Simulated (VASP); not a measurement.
Fe: relaxation of cell and atoms with PBEsol

Fe:

```
Fe
1.0
     2.55376    0.00000    0.00000
    -1.27688    2.21162    0.00000
     0.00000    0.00000    8.34057
Fe
4
Direct
  0.00000 0.00000 0.00000
  0.00000 0.00000 0.50000
  0.33333 0.66667 0.25000
  0.66667 0.33333 0.75000
```

- Program: VASP 6.6.1
- Task: relaxation of cell and atoms
- Functional: PBEsol
- Potentials or basis: VASP PAW PBE potentials, release 64 (Fe)
- Cutoff: 600 eV
- k mesh: 14 × 14 × 4
- Occupations: fermi-dirac, width 0.1 eV
- Spin: no spin polarisation
- Dipole correction: no
- Further INCAR settings: ALGO = Normal; EDIFF = 1e-07; IBRION = 2; EDIFFG = -0.01; NSW = 80; ISIF = 3

```
Relaxed volume                         : 9.85 Å³/atom
Relaxed cell                           : a = 2.418 Å, b = 2.418 Å, c = 7.783 Å, α = 90.00°, β = 90.00°, γ = 120.00°
Space group after relaxing (to 0.05 Å) : P6_3/mmc (No. 194)
Energy gained by relaxing              : 266.6 meV/atom
Ionic steps                            : 7
Pressure after relaxing                : 0.1 GPa
```

The path:
| step | energy change (eV) | largest force (eV/Å) | pressure (GPa) | volume (Å³) |
| --- | --- | --- | --- | --- |
| 1 | 0.0000 | 0.0000 | -37.22 | 47.11 |
| 2 | 1.8916 | 0.0000 | 138.13 | 30.81 |
| 3 | -1.0590 | 0.0000 | -3.57 | 39.88 |
| 4 | -1.0640 | 0.0000 | -1.06 | 39.55 |
| 5 | -1.0645 | 0.0000 | 0.13 | 39.41 |
| 6 | -1.0663 | 0.0000 | 0.07 | 39.42 |
| 7 | -1.0665 | 0.0000 | 0.06 | 39.42 |

Final structure:
```
CELL_PARAMETERS angstrom
2.41813 0.00000 0.00000
-1.20907 2.09417 0.00000
0.00000 0.00000 7.78343
ATOMIC_POSITIONS crystal
Fe 0.00000 0.00000 0.00000
Fe 0.00000 0.00000 0.50000
Fe 0.33333 0.66667 0.25000
Fe 0.66667 0.33333 0.75000
```

Levels at points of the mesh, in eV from the Fermi level:
| k point | band 13 | band 14 | band 15 | band 16 | band 17 | band 18 | band 19 | band 20 |
| --- | --- | --- | --- | --- | --- | --- | --- | --- |
| (0.00, 0.00, 0.00) | -1.47 | -1.39 | -1.39 | -0.49 | -0.49 | -0.02 | -0.02 | 0.30 |
| (0.50, 0.00, 0.00) | -0.58 | 0.86 | 0.97 | 0.98 | 1.06 | 1.07 | 1.18 | 1.22 |
| (0.00, 0.00, 0.50) | -1.60 | -1.60 | -1.25 | -1.25 | -0.23 | -0.23 | -0.23 | -0.23 |
| (0.50, 0.00, 0.50) | -0.43 | -0.43 | 0.55 | 0.55 | 1.00 | 1.00 | 1.17 | 1.17 |

It took 3.7 min on 1 thread of Intel(R) Xeon(R) 6975P-C (Granite Rapids), with other jobs on the host, peak memory 0.22 GiB.

Caveat: the volume moved by over 15 % at a fixed basis, so the end points are rough; the bands computed are all filled at some k points, so no gap is given; the PAW data sets were made with another functional, which shifts forces and pressure a little; the run has no spin polarisation. Spin polarisation is off, so any magnetic state and its effect on volume and gap are missing.

Follow-up:

The output of the VASP run above holds a warning:

```
Your highest band is occupied at some k-points! Unless you are
performing a calculation for an insulator or semiconductor, without
unoccupied bands, you have included TOO FEW BANDS!! Please increase
the parameter NBANDS in file INCAR to ensure that the highest band
is unoccupied at all k-points. It is always recommended to include
a few unoccupied bands to accelerate the convergence of
molecular-dynamics runs (even for insulators or semiconductors),
since the presence of unoccupied bands improves wavefunction
prediction and helps to suppress 'band-crossings'.
```

With 20 bands the highest one wasn't always empty. A run without an empty band can't tell whether further states should be occupied, and if they should, its results are off.

So the calculation was run again with this line in the INCAR, and nothing else changed:

```
NBANDS = 28
```

The warning no longer appears.

|  | first run | second run |
| --- | --- | --- |
| relaxed volume per atom (Å³) | 9.85 | 9.85 |
| relaxed length of the first cell vector (Å) | 2.418 | 2.418 |
| relaxed length of the third cell vector (Å) | 7.783 | 7.784 |

Here the values hardly move, which could only be known by checking.

Both runs used VASP 6.6.1, the later one in a build with local bug fixes. The second took 259 s on one core of an Intel Xeon 6975P-C, on a shared host.

The run was started with:

```sh
cat potpaw_PBE.64/Fe/POTCAR > POTCAR
mpirun -np 1 vasp_std > vasp.out
```
